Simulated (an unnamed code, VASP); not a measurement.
# TbMg in two plane-wave programs, part 2 of 2

Aim: how closely do two programs agree when they are given the same cell, functional and k mesh? The cell is taken from a series of runs on this material, whose earlier steps may have relaxed, scaled, displaced or heated it; both programs get it as it stands.

VASP 6.6.1 and the unnamed code.

So far: Set-up; VASP: zone-centre phonons, PBEsol.

## Step 3: unnamed code: zone-centre phonons, PBEsol

Level of this step: the unnamed code beside VASP: Kohn-Sham DFT, plane waves, PBEsol (unnamed code).

Unnamed-code runs on norm-conserving files, of PseudoDojo where its log says so.

The same cell, functional, mesh and smearing now go to the unnamed code, which takes its cutoff from its data sets.

The input, input.yaml:

```yaml
crystal:
  lattice:
    - [3.7336067437, 0.0, 0.0]
    - [0.0, 3.7336067437, 0.0]
    - [0.0, 0.0, 3.7336067437]
  atoms:
    - { symbol: Tb, position: [0.5, 0.5, 0.5] }
    - { symbol: Mg, position: [0.0, 0.0, 0.0] }
kpoints:
  mp_grid: { grid: [12, 12, 12] }
hamiltonian:
  xc: pbesol
  pseudopotentials:
    kind: nc
    paw: { Tb: "pseudopotentials/pbe/nc/lanthanide_3plus/Tb.nc.paw" }
scf:
  occupations: { method: methfessel_paxton, width: 0.15 }
output:
  eigenvalues: true
phonons:
  method: dfpt
  qmesh: [3, 3, 3]
  temperatures: { t_max: 1000, t_step: 50 }
  qpath:
    path:
      - [[0.0, 0.0, 0.0], [0.0, 0.5, 0.0], [0.5, 0.5, 0.0], [0.0, 0.0, 0.0], [0.5, 0.5, 0.5], [0.0, 0.5, 0.0]]
      - [[0.5, 0.5, 0.5], [0.5, 0.5, 0.0]]
    npoints: 12
```

The run is started by

```console
$ dft run input.yaml --threads 2 --pin off --max-ram 5120MiB --backend cpu --events-out ev --progress --plain --runs-dir out
```

Numbers of over 12 decimals in the logs are rounded to 6 here.

The log of the run:

```text
Warning: <dir> the record states the generating functional pbe (its physics header spells it `PBE`), which answers neither for hamiltonian.xc's functional nor for the pbesol family's — results may be inconsistent (PPs are generated against a specific XC)
Engine: dft, x86_64-unknown-linux-gnu
Pseudopotentials: kind: nc
Pseudopotential: Tb, nc, valence charge 11, recommended cutoff 680.284656 eV (normal), <dir>
Pseudopotential: Mg, nc, valence charge 10, recommended cutoff 1142.878222 eV (normal), Mg.nc.paw (PseudoDojo's, or run here from an input of PseudoDojo's: the run reads no file of this project's for it)
Functional definition: PBEsol
  exchange = pbesol_x
  correlation = pbesol_c
Crystal: 2 atoms, lattice volume = 52.046 Å³
Basis set: ecut = 1142.878222 eV, 4553 PW (Γ), exchange–correlation on 90×90×90 points (8 copies of the dense FFT grid, shifted against one another)
Bands: 15, of which v1, the nominal top of the filled ones, is band 11 counted from 1 (10 counted from 0)
Symmetry: 48 space group operations
k-points: 84 of 1728
Non-local potential: Tb, projectors of the file, l = 0: 2, l = 1: 2, l = 2: 2, l = 3: 1
Non-local potential: Mg, projectors of the file, l = 0: 2, l = 1: 2
Initial density: superposition of atomic densities (chi_scale 0.1, normalization cell)
Initial wavefunctions: pseudopotential atomic-orbital guess
Functional: x = pbesol(κ = 0.804, μ = 0.123457), c = pbesol(β = 0.046)
SCF iter   1: F=—  HF=-2771.836784 eV  |F-HF|=—  |Δ(HF+E_count)|=         —  Δρ=1.33e-2  dr2=1.14e-1  ethr=3.10e-3  ⟨swp⟩=5.9  Hψ=7086  notcnv=0
preconditioner: auto → none  [metal: Δε(μ)=0.031 eV  Ē_g=4.513 eV  σ=0.150 eV  W_gap=0.17  n_scr=6 (ndim 8)  ℏωp=11.5 eV  f_vac=0.000  D(μ)=2.55/eV (n_scr^D=26)  sad-step TF]
SCF iter   2: F=—  HF=-2771.816055 eV  |F-HF|=—  |Δ(HF+E_count)|=   2.07e-2  S|Δr|=    0.00e0  Δρ=8.74e-3  dr2=5.30e-2  ethr=5.44e-4  ⟨swp⟩=1.2  Hψ=1953  notcnv=0
SCF iter   3: F=—  HF=-2771.798638 eV  |F-HF|=—  |Δ(HF+E_count)|=   1.74e-2  S|Δr|=    0.00e0  Δρ=1.10e-3  dr2=7.75e-4  ethr=2.53e-4  ⟨swp⟩=2.4  Hψ=2054  notcnv=0
SCF iter   4: F=—  HF=-2771.798340 eV  |F-HF|=—  |Δ(HF+E_count)|=   2.98e-4  S|Δr|=    0.00e0  Δρ=2.63e-4  dr2=5.40e-5  ethr=3.69e-6  ⟨swp⟩=2.1  Hψ=1744  notcnv=0
SCF iter   5: F=—  HF=-2771.798322 eV  |F-HF|=—  |Δ(HF+E_count)|=   1.76e-5  S|Δr|=    0.00e0  Δρ=6.23e-5  dr2=5.77e-7  ethr=2.57e-7  ⟨swp⟩=2.7  Hψ=2080  notcnv=0
SCF iter   6: F=—  HF=-2771.798274 eV  |F-HF|=—  |Δ(HF+E_count)|=   4.83e-5  S|Δr|=    0.00e0  Δρ=8.87e-6  dr2=2.39e-8  ethr=2.75e-9  ⟨swp⟩=2.6  Hψ=1989  notcnv=0
SCF iter   7: F=—  HF=-2771.798274 eV  |F-HF|=—  |Δ(HF+E_count)|=   1.58e-9  S|Δr|=    0.00e0  Δρ=8.78e-7  dr2=7.47e-11  ethr=1.14e-10  ⟨swp⟩=2.0  Hψ=1812  notcnv=0
SCF iter   8: F=-2771.798274 eV  HF=-2771.798274 eV  |F-HF|=4.55e-13  |Δ(HF+E_count)|=  8.09e-11  S|Δr|=    0.00e0  Δρ=7.71e-8  dr2=9.87e-13  ethr=1.00e-12  ⟨swp⟩=8.4  Hψ=7148  notcnv=0
SCF 1 converged in 8 iterations: F = -2771.798274 eV  dr2 = 9.87e-13
phonons: the bands overlap, so this run is a metal and interpolates without the dipole-dipole term. If the crystal is really an insulator or semiconductor, its LO-TO splitting is missing
NSCF: frozen V_eff on 84 k-points
NSCF: frozen V_eff on 196 k-points
DFPT response loops at q = (0, 0, 0) (fractional): preconditioner auto → Kerker (q_TF=auto, 2.345 Å⁻¹) (partly filled bands, converged f_vac=0.000); β = 1.00, the filter's whole step (`scf.mixing.beta` (0.50) is not read by the response loops under this deck's `scf.mixing.preconditioner`; to damp them name `kerker` or `kerker_dos`, under which they read `scf.mixing.beta`, and type it under 1.00, their step now; both keys bind the ground state too); Broyden in place of MSR1
NSCF: frozen V_eff on 1176 k-points
DFPT response loops at q = (0, 0, 0.333333) (fractional): mixed as the last ones told, above
NSCF: frozen V_eff on 2016 k-points
DFPT response loops at q = (0, 0.333333, 0.333333) (fractional): mixed as the last ones told, above
phonons.qmesh, q = [0.0000, 0.3333, 0.3333]: its response loops start from zero, take more passes and end by a threshold: the memory limit or budget leaves too little room for the subspace of the ground state's own states beside the solves, or none could be made (phonons.method)
NSCF: frozen V_eff on 1872 k-points
DFPT response loops at q = (0.333333, 0.333333, 0.333333) (fractional): mixed as the last ones told, above
phonons.qmesh, q = [0.3333, 0.3333, 0.3333]: its response loops start from zero, take more passes and end by a threshold: the memory limit or budget leaves too little room for the subspace of the ground state's own states beside the solves, or none could be made (phonons.method)
SCF converged after 8 iterations
Stability not checked: this state was not tested for a lower state beside it, because cold or Methfessel-Paxton smearing, or corrected tetrahedra, fill the levels in a way that the test cannot read (fill_not_monotonic; see scf.lower_state_search)
Free energy (F): -2771.798274 eV
Harris-Foulkes:  -2771.798274 eV  (|F-HF|=4.55e-13)
Internal energy: -2771.795586 eV  (E = F + TS)
E sigma→0 (E₀):  -2771.797602 eV
Entropy (-TS):   -0.002688 eV (-1.344 meV/atom)
Fermi energy:    8.728326 eV
--- Per-component energies (eV) ---
  E_band       = -454.087844
  E_kinetic    = 1202.834976
  E_local      = -2200.447281  (includes V_loc(G=0)·N_el)
  E_nonlocal   = -461.718295
  E_hartree    = 739.413438
  E_xc         = -502.483349
  E_vxc        = -473.584103  (∫ρ·V_xc dr)
  E_ewald      = -1549.395075
  E_smearing   = -0.002688  (= −TS)
  E_closure    = -0.000000  (closes the sum)
  Σ components = -2771.798274   (vs F -2771.798274, Δ=0.00e0)
--- Band table (eV; the first three rows and the last of 84) ---
  k-point 0: bands = [... 7 lower, -13.6741, 2.8511, 8.2896, 8.2896, 12.6778, 12.6778, 12.6778, 13.7690]
  k-point 1: bands = [... 7 lower, -13.6725, 2.9500, 8.3021, 8.3349, 12.2720, 12.2720, 12.7001, 13.4767]
  k-point 2: bands = [... 7 lower, -13.6682, 3.2390, 8.2669, 8.4648, 11.6437, 11.6437, 12.7621, 12.9839]
  k-point 83: bands = [... 7 lower, -13.8756, 7.2655, 7.2655, 7.2655, 10.7984, 12.6838, 12.6838, 12.6838]
--- Phonons (Γ-DFPT): 2 representative perturbations + reference (Σ response iterations 5) ---
  ASR residual: 4.990e-3 → 0.000e0 eV/Å²; symmetrization residual: 7.078e-6 eV/Å²
  ASR residual per site (eV/Å²): 9.55e-5 4.99e-3
  Γ frequencies (cm⁻¹): 0.00 0.00 0.00 223.02 223.02 223.02
--- Phonons (arbitrary-q DFPT): 4 irreducible q on the 3×3×3 mesh ---
  q = [0.0000, 0.0000, 0.0000] (star 1, of the zone-centre solve; hermiticity 3.67e-6, symmetrization 3.43e-14): -0.00 0.00 0.00 223.02 223.02 223.02
  q = [0.0000, 0.0000, 0.3333] (star 6, 4 solved perturbations in 1848 linear systems a pass and spin channel, the states on 588 of 1728 k-point pairs; hermiticity 1.18e-6, symmetrization 6.10e-10, the responses' own estimated error 1.3e-4 eV/Å²): 70.96 73.98 73.98 200.53 216.77 216.77
  q = [0.0000, 0.3333, 0.3333] (star 12, 4 solved perturbations in 3108 linear systems a pass and spin channel, the states on 1008 of 1728 k-point pairs; hermiticity 2.36e-5, symmetrization 8.07e-11): 41.86 71.48 72.60 198.97 211.67 221.01
  q = [0.3333, 0.3333, 0.3333] (star 8, 2 solved perturbations on 936 of 1728 k-point pairs; hermiticity 2.27e-5, symmetrization 9.44e-13): 72.72 88.67 88.67 205.39 207.57 207.57
  sum rule: each row above includes the acoustic sum rule's correction from the zone centre's row sums; it moved no ω² by more than (7.47 cm⁻¹)²
  mesh force constants: q→R imaginary residual 1.82e-16; ASR residual 4.990e-3 → 0.000e0 eV/Å²; symmetrization residual 3.109e-15 eV/Å²
  interpolated dispersion: 74 rows × 6 modes
  density of states and harmonic sums: on the 18×18×18 q-mesh, interpolated from the force constants of a 3×3×3 supercell (no non-analytic term)
  largest difference from the sums on the solved wave vectors: F 2.92e-2 eV, S 3.87e-5 and C_V 9.53e-6 eV/K
  zero-point energy: 0.051987 eV/cell   skipped modes (ω ≤ 0): 3   left out of the sums: 8.57e-5 of the cell's modes: C_V's classical limit lies that fraction below 3 k_B per atom; for a crystal, a wire or a layer, F and S can be off by more, and a phonons.interpolated_qmesh denser along its periods is the remedy for the sampling
```

Run time: 12 min. Hardware: 2 threads of Intel Xeon Platinum 8488C (Sapphire Rapids), shared host; peak memory 4.8 GiB.

In the SCF lines HF is the Harris–Foulkes energy and dr2 the Hartree energy of the density residual, in eV; the loop may stop once dr2 is under the threshold and the program's other checks hold. Hψ counts applications of the Hamiltonian.

## Step 4: Side by side

Known differences besides the potentials themselves: VASP's run holds the zone centre alone; the cutoff is 1142.88 eV in the unnamed code and 600 eV in VASP. Total energies have different zeros and are not compared.

Both answers:

```tsv
quantity	unnamed code	VASP	difference
optical mode 1 to 3 (cm⁻¹)	223.0	220.9	+0.97 %
```

Modes are paired by rising frequency, not by their patterns, so a pair may set unlike modes beside each other; they are those without the splitting of longitudinal modes.

## Step 5: Summary of results

| Property | Result |
| --- | --- |
| r.m.s. difference of the optical zone-centre modes, each program's sorted by frequency (zone-centre phonons, PBEsol) | 2.1 cm⁻¹ |
| difference in optical mode 1 to 3 (zone-centre phonons, PBEsol) | +1.0 % |

What this shows: The r.m.s. difference of the optical zone-centre modes, each program's sorted by frequency is 2.1 cm⁻¹ (zone-centre phonons, PBEsol). Among the rows given in per cent, the largest difference of the zone-centre phonons, PBEsol pair is in optical mode 1 to 3, +1.0 %. Such differences can come from data sets, numerical settings and the points named under the comparisons, not from the functional's error against experiment.

## Rerun: unlike treatment of the 4f shell

The run discussed here is from an earlier part, so its input isn't shown above.

The data set Tb of VASP's phonon run of TbMg at PBEsol treats the 4f electrons as valence electrons, while the unnamed code's file freezes them in the core, as in the trivalent ion. Those are two models of the element, so the comparison doesn't test the programs.

The rerun takes the data set Tb_3, which freezes the 4f shell too.

Before and after:

| run | data sets |
| --- | --- |
| first run | Tb, Mg |
| the same again | Tb, Mg |
| rerun | Tb_3, Mg |

The modes in cm⁻¹, with imaginary ones negative and each column sorted, so that a row need not be the same vibration throughout:

| no. | first run | the same again | rerun | unnamed code, unchanged |
| --- | --- | --- | --- | --- |
| 1 | -0.4 | -0.5 | 0.0 | 0.0 |
| 2 | -0.4 | -0.5 | 0.0 | 0.0 |
| 3 | -0.4 | -0.5 | 0.0 | 0.0 |
| 4 | 220.9 | 220.5 | 223.5 | 223.0 |
| 5 | 220.9 | 220.5 | 223.5 | 223.0 |
| 6 | 220.9 | 220.5 | 223.5 | 223.0 |

The first run was on 2 MPI ranks of Intel Xeon 6975P-C (Granite Rapids), shared host. The new runs used another build of VASP 6.6.1, on 2 MPI ranks of AMD EPYC (Zen 4) in a virtual machine, shared host.

Row by row, the first run and the rerun differ by at most 2.7 cm⁻¹. Row by row, the rerun and the unnamed code differ by at most 0.5 cm⁻¹. The rerun's values are the ones to compare with the unnamed code's.

[Lines on the potential files, build, host, timing and source positions are cut from VASP's logs without a mark.]

[Logs are printed without paths, hosts, clocks, repeated set-up lines and the standing remarks that a program may print on its own settings, such as how far it seeks lower states.]

[Hosts, paths, dates, database ids (printed as entryN), source tags and the programs' standing remarks are cut or masked in the printed files.]

[VASP runs that did not converge can be left out without a line of their own.]
